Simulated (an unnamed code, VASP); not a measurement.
# Te2Mo: VASP beside the unnamed code, part 2 of 2

One calculation is typed for both programs; each brings its own data sets. How far apart do they land? The cell is taken from a series of runs on this material, whose earlier steps may have relaxed, scaled, displaced or heated it; both programs get it as it stands.

VASP 6.6.1 and the unnamed code.

So far: Set-up; VASP: zone-centre phonons, PBEsol.

## 3. The unnamed code: zone-centre phonons, PBEsol

Level of this step: the unnamed code beside VASP: Kohn-Sham DFT, plane waves, PBEsol (unnamed code).

The unnamed code runs on its PAW soft_1 files.

The same cell, functional, mesh and smearing now go to the unnamed code, which takes its cutoff from its data sets.

input.yaml

```yaml
crystal:
  lattice:
    - [3.5667869402, 0.0, 0.0]
    - [-1.7833934701, 2.9701231731, 0.0]
    - [0.0, 0.0, 30.424]
  atoms:
    - { symbol: Mo, position: [0.0, 0.0, 0.328687878] }
    - { symbol: Te, position: [0.3373961525, 0.6747923049, 0.3889226168] }
    - { symbol: Te, position: [0.6626038475, 0.3252076951, 0.2684531392] }
  periodic: [true, true, false]
kpoints:
  mp_grid: { grid: [15, 15, 1] }
hamiltonian:
  xc: pbesol
  pseudopotentials: { kind: paw, paw: { folder: soft_1 }, xc_functional: pbe }
scf:
  occupations: { method: methfessel_paxton, width: 0.2 }
output:
  eigenvalues: true
phonons:
  method: dfpt
```

Started as:

```sh
> dft run input.yaml --threads 4 --pin off --max-ram 16384MiB --backend cpu --events-out ev --progress --plain --runs-dir out
```

Numbers of over 12 decimals in the logs are rounded to 6 here.

The log of the run:

```text
Warning: crystal.symmetry: narrowed to the stabiliser of the run's FFT grids — unitary ops 4 → 2. A phonons.method: dfpt run fills in the rows of the dynamical matrix that it does not solve by its symmetry operations, which is exact only for operations that map its FFT grids onto themselves: filled in by any other, the frequencies could depend on the order in which like atoms are typed, or, by more than the grids' own error, on where the crystal sits among the grids' points. Excluded: 2 operations. The run can therefore solve more perturbations, solve them on more k-points, or both, and cost more. [rest of the remark cut]
Engine: dft, aarch64-unknown-linux-gnu
Pseudopotentials: kind: paw
Pseudopotential: Mo, paw, valence charge 14, recommended cutoff 420 eV (normal), soft_1/Mo.paw
Pseudopotential: Te, paw, valence charge 16, recommended cutoff 420 eV (normal), soft_1/Te.paw
Functional definition: PBEsol
  exchange = pbesol_x
  correlation = pbesol_c
Crystal: 3 atoms, lattice volume = 322.306 Å³
Basis set: ecut = 420 eV, 6257 PW (Γ), exchange–correlation on 48×48×432 points (8 copies of the dense FFT grid, shifted against one another)
Bands: 28, of which v1, the nominal top of the filled ones, is band 23 counted from 1 (22 counted from 0)
Symmetry: 4 space group operations
k-points: 64 of 225 (irreducible under 2 space group operations, time reversal used)
Non-local potential: Mo, projectors of the file, l = 0: 3, l = 1: 2, l = 2: 2, l = 3: 1
Non-local potential: Te, projectors of the file, l = 0: 2, l = 1: 2, l = 2: 2, l = 3: 1
PAW form: soft (Blöchl's): semilocal exchange-correlation on the pseudo side does not see the compensation charge
PAW frozen core: Mo, regenerated for the run's functional, and the local potential with it (the file was generated under x = pbe(κ = 0.804, μ = 0.219515), c = pbe(β = 0.066725))
PAW frozen core: Te, regenerated for the run's functional, and the local potential with it (the file was generated under x = pbe(κ = 0.804, μ = 0.219515), c = pbe(β = 0.066725))
PAW one-centre angular grid: Mo, 590 points (default); XC on 64 Gauss nodes
PAW one-centre angular grid: Te, 590 points (default); XC on 64 Gauss nodes
Initial density: superposition of atomic densities (neutral atoms: chi_scale 0, normalization atom)
Initial wavefunctions: pseudopotential atomic-orbital guess
Functional: x = pbesol(κ = 0.804, μ = 0.123457), c = pbesol(β = 0.046)
SCF iter   1: F=—  HF=-18701.668813 eV  |F-HF|=—  |Δ(HF+E_count)|=         —  Δρ=2.40e-2  dr2=2.56e0  ethr=3.10e-3  ⟨swp⟩=15.3  Hψ=13656  notcnv=0
preconditioner: auto → LDOS  [metal: Δε(μ)=0.022 eV  Ē_g=7.639 eV  σ=0.200 eV  W_gap=0.09  n_scr=18 (ndim 8)  ℏωp=8.8 eV  f_vac=0.737  D(μ)=1.18/eV (n_scr^D=6)  β→1.0]
SCF iter   2: F=—  HF=-18701.343742 eV  |F-HF|=—  |Δ(HF+E_count)|=   3.25e-1  S|Δr|=    0.00e0  Δρ=1.92e-2  dr2=1.60e0  ethr=3.10e-3  ⟨swp⟩=4.1  Hψ=4998  notcnv=0
SCF iter   3: F=—  HF=-18700.949001 eV  |F-HF|=—  |Δ(HF+E_count)|=   3.95e-1  S|Δr|=    0.00e0  Δρ=3.60e-3  dr2=6.64e-2  ethr=3.10e-3  ⟨swp⟩=4.1  Hψ=4734  notcnv=0  defer=1
SCF iter   4: F=—  HF=-18700.936645 eV  |F-HF|=—  |Δ(HF+E_count)|=   1.24e-2  S|Δr|=    0.00e0  Δρ=6.23e-4  dr2=1.66e-3  ethr=1.44e-4  ⟨swp⟩=3.3  Hψ=3627  notcnv=0  defer=3
SCF iter   5: F=—  HF=-18700.936293 eV  |F-HF|=—  |Δ(HF+E_count)|=   3.52e-4  S|Δr|=    0.00e0  Δρ=2.21e-4  dr2=3.75e-4  ethr=3.61e-6  ⟨swp⟩=4.0  Hψ=4604  notcnv=0  defer=3
SCF iter   6: F=—  HF=-18700.936276 eV  |F-HF|=—  |Δ(HF+E_count)|=   1.72e-5  S|Δr|=    0.00e0  Δρ=5.25e-5  dr2=6.88e-6  ethr=8.16e-7  ⟨swp⟩=3.4  Hψ=3471  notcnv=0  defer=3
SCF iter   7: F=—  HF=-18700.936284 eV  |F-HF|=—  |Δ(HF+E_count)|=   7.69e-6  S|Δr|=    0.00e0  Δρ=1.19e-5  dr2=4.18e-7  ethr=1.50e-8  ⟨swp⟩=3.9  Hψ=4251  notcnv=0  defer=3
SCF iter   8: F=—  HF=-18700.936373 eV  |F-HF|=—  |Δ(HF+E_count)|=   8.98e-5  S|Δr|=    0.00e0  Δρ=2.28e-6  dr2=1.50e-8  ethr=9.09e-10  ⟨swp⟩=4.1  Hψ=4399  notcnv=0  defer=3
SCF iter   9: F=—  HF=-18700.936374 eV  |F-HF|=—  |Δ(HF+E_count)|=   4.56e-8  S|Δr|=    0.00e0  Δρ=5.83e-7  dr2=2.03e-9  ethr=3.27e-11  ⟨swp⟩=3.2  Hψ=3984  notcnv=0  defer=3
SCF iter  10: F=—  HF=-18700.936374 eV  |F-HF|=—  |Δ(HF+E_count)|=   4.54e-9  S|Δr|=    0.00e0  Δρ=1.65e-7  dr2=1.16e-10  ethr=4.41e-12  ⟨swp⟩=3.5  Hψ=4088  notcnv=0  defer=3
SCF iter  11: F=-18700.936374 eV  HF=-18700.936374 eV  |F-HF|=1.67e-10  |Δ(HF+E_count)|=   1.55e-9  S|Δr|=    0.00e0  Δρ=4.61e-8  dr2=7.42e-12  ethr=1.00e-12  ⟨swp⟩=17.8  Hψ=15359  notcnv=0
SCF 1 converged in 11 iterations: F = -18700.936374 eV  dr2 = 7.42e-12
  greatest PAW one-centre occupation: 0.998 electrons in one spin orbital (limit 2), on the Mo atom at site 0 (counted from 0), in its partial waves of l = 0
DFPT response loops at Γ: preconditioner auto → none (partly filled bands, converged f_vac=0.743); β = 0.50; Broyden in place of MSR1
SCF converged after 11 iterations
Stability not checked: this state was not tested for a lower state beside it, because cold or Methfessel-Paxton smearing, or corrected tetrahedra, fill the levels in a way that the test cannot read (fill_not_monotonic; see scf.lower_state_search)
Free energy (F): -18700.936374 eV
Harris-Foulkes:  -18700.936374 eV  (|F-HF|=1.67e-10)
Internal energy: -18700.939174 eV  (E = F + TS)
E sigma→0 (E₀):  -18700.937074 eV
Entropy (-TS):   0.002800 eV (0.933 meV/atom)
Fermi energy:    -4.250724 eV
--- Per-component energies (eV) ---
  E_band       = -1363.904497
  E_kinetic    = 767.935989
  E_local      = -107838.143156  (includes V_loc(G=0)·N_el)
  E_nonlocal   = 289.006951
  E_hartree    = 53397.611263
  E_xc         = -417.904067
  E_vxc        = -422.574331  (∫ρ·V_xc dr)
  E_paw        = -12342.902084  (= ΣΔE_a)
  E_vpaw       = -955.352431  (= ΣTr[D̂ρ^β])
  E_aug_tail   = 0.000219  (compensation charges beyond the density's cutoff)
  E_ewald      = 47442.496790
  E_core_change = 0.958922  (= ΣΔE_core)
  E_smearing   = 0.002800  (= −TS)
  E_closure    = -0.000000  (closes the sum)
  Σ components = -18700.936374   (vs F -18700.936374, Δ=0.00e0)
--- Band table (eV; the first three rows and the last of 64) ---
  k-point 0: bands = [... 19 lower, -6.6930, -5.5683, -5.2279, -4.9477, -3.0644, -2.7154, -0.7371, -0.6707, ... 1 higher]
  k-point 1: bands = [... 19 lower, -6.4501, -5.5815, -5.3274, -5.0461, -3.0344, -3.0294, -1.0114 (-1.0114°), -0.8624, ... 1 higher]
  k-point 2: bands = [... 19 lower, -6.2942, -5.7787, -5.5397, -5.2595, -3.5417, -3.0232, -1.8231, -1.1088, ... 1 higher]
  k-point 63: bands = [... 19 lower, -7.8092, -7.5870, -6.7253, -4.4835, -4.1338, -3.3746, -2.8842, -1.2787, ... 1 higher]
  ° read free of the cell's end (the report's vacuum.weakly_bound_levels)
--- Phonons (Γ-DFPT): 9 representative perturbations + reference, on 64 of 225 k-points (Σ response iterations 38) ---
  ASR residual: 9.293e-5 → 0.000e0 eV/Å²; symmetrization residual: 6.746e-5 eV/Å²
  The last average, over the group as it would stand without the narrowing to the FFT grids, took up to 1.268e-5 eV/Å² of the zone centre's force constants
  ASR residual per site (eV/Å²): 9.29e-5 8.83e-5 8.60e-5
  Γ frequencies (cm⁻¹): 0.00 0.00 0.00 111.30 113.30 159.90 167.59 178.71 251.21
  non-analytic LO–TO correction: not included (Born effective charges unavailable; polar crystals: no LO–TO splitting at Γ)
```

It took 3 min on 4 threads of Arm Neoverse V1, shared host; peak memory 2.1 GiB.

## 4. Side by side

Known differences besides the potentials themselves: the unnamed code cuts the interaction across the vacuum, VASP repeats the sheet with a dipole correction (LDIPOL); the data sets hold 46 valence electrons in the unnamed code (on its PAW soft_1 files) and 26 in VASP; the cutoff is 420 eV in the unnamed code and 500 eV in VASP; the unnamed code makes its cores anew for this functional, VASP keeps those of its PBE data sets. Total energies have different zeros and are not compared.

The two programs side by side:

```
                              quantity  unnamed   VASP  difference
frequency 1 of the sorted lists (cm⁻¹)     0.0  -118.3      +118.3
```

That frequency is where the two lists differ most. Here are all the zone-centre modes by rising frequency (cm⁻¹; imaginary ones negative). Three are rigid translations and should lie at zero:

```
program                                                        modes
 unnamed     0.0, 0.0, 0.0, 111.3, 113.3, 159.9, 167.6, 178.7, 251.2
   VASP  -118.3, -0.1, 0.0, 111.4, 113.4, 160.4, 167.5, 179.0, 357.8
```

Not compared: the zone-centre modes one by one (VASP has an acoustic mode far from zero). Where the cell holds vacuum, a pressure given here is an average over it and none of the material.

## 5. Further runs

Further runs change the set-up of one program: the unnamed code's method, potentials or start, or VASP's data sets, cutoff or form of LDA. The table gives that difference for each run.

```
                                                           run  frequency 1 of the sorted lists (cm⁻¹)
                                                      as above                                     118
VASP with the data sets Mo and Te_sv_GW and a cutoff of 600 eV                                     360
```

## 6. Outcome

| Property | Result |
| --- | --- |
| difference in frequency 1 of the sorted lists (zone-centre phonons, PBEsol) | 118 cm⁻¹ |

What this shows: The difference in frequency 1 of the sorted lists is 118 cm⁻¹ (zone-centre phonons, PBEsol). The data sets hold unlike numbers of valence electrons (46 in the unnamed code and 26 in VASP), so part of the differences may come from the potentials. Zone-centre phonons, PBEsol, VASP with the data sets Mo and Te_sv_GW and a cutoff of 600 eV: the difference in frequency 1 of the sorted lists goes from 118 to 360 cm⁻¹. Such differences can come from data sets, numerical settings and the points named under the comparisons, not from the functional's error against experiment.

## Rerun: the dipole correction in a response run

The main run discussed here is from an earlier part, so its input isn't shown above.

The input of VASP's phonon run of Te2Mo at PBEsol with ENCUT = 500 combines linear response (IBRION = 8) with the dipole correction (LDIPOL). VASP doesn't warn of that, but in this version the combination can spoil the modes that move atoms along the normal. The modes show it: a free slab can be moved in any direction at no cost, so three of them must be zero, yet only two lie within 10 cm⁻¹ of zero.

The rerun leaves the dipole correction out. Changes to INCAR:

```diff
-LDIPOL = .TRUE.
-IDIPOL = 3
-DIPOL = 0.5 0.5 0.329
-LVHAR = .TRUE.
-KPAR = 2
+KPAR = 8
```

KPAR shares the k points among the ranks. Before and after:

| run | LDIPOL |
| --- | --- |
| first run | on |
| rerun | off |
| finite displacements | on |

The modes in cm⁻¹, with imaginary ones negative and each column sorted, so that a row need not be the same vibration throughout:

| no. | first run | rerun | finite displacements | unnamed code, unchanged |
| --- | --- | --- | --- | --- |
| 1 | -118.3 | -0.1 | -0.1 | 0.0 |
| 2 | -0.1 | -0.1 | 0.0 | 0.0 |
| 3 | 0.0 | 0.0 | 0.0 | 0.0 |
| 4 | 111.4 | 111.4 | 111.3 | 111.3 |
| 5 | 113.4 | 113.4 | 113.3 | 113.3 |
| 6 | 160.4 | 160.4 | 160.3 | 159.9 |
| 7 | 167.5 | 167.5 | 167.5 | 167.6 |
| 8 | 179.0 | 178.7 | 178.7 | 178.7 |
| 9 | 357.8 | 252.4 | 252.1 | 251.2 |

Finite displacements (IBRION = 6) are an independent check, and do work with the dipole correction. Row by row, the rerun and that check differ by at most 0.4 cm⁻¹. The first run was on 2 MPI ranks of Intel Xeon 6975P-C (Granite Rapids), shared host. The new runs used another build of VASP 6.6.1, on 8 MPI ranks of AMD EPYC (Zen 4) in a virtual machine, shared host.

The same test was made on these other runs of the study (modes are numbered from the lowest):

| run | quantity | first | rerun |
| --- | --- | --- | --- |
| PBEsol phonon run, Mo + Te_sv_GW | mode 1 (cm⁻¹) | -360.0 | -2.2 |
|  | mode 9 (cm⁻¹) | 588.8 | 250.3 |

The run with the data sets Mo and Te_sv_GW had the dipole correction on too, so the difference in frequency given for it above doesn't measure what the data sets change. Leaving the correction out isn't enough on that run's build of VASP, whose linear response has a second fault on this input. The rerun's build doesn't show it. Row by row, its rerun and the unnamed code differ most at no. 4 (105.3 against 111.3 cm⁻¹).

Row by row, the first run and the rerun differ most at no. 1 (-118.3 against -0.1 cm⁻¹) and no. 9 (357.8 against 252.4 cm⁻¹). Row by row, the rerun and the unnamed code differ by at most 1.3 cm⁻¹. The new values replace the first ones. Whatever else rests on the first run is still printed as it gave it, and may be off too.

[Lines on the potential files, build, host, timing and source positions are cut from VASP's logs without a mark.]

[Logs are printed without paths, hosts, clocks, repeated set-up lines and the standing remarks that a program may print on its own settings, such as how far it seeks lower states.]

[Hosts, paths, dates, database ids (printed as entryN), source tags and the programs' standing remarks are cut or masked in the printed files.]

[VASP runs that did not converge can be left out without a line of their own.]
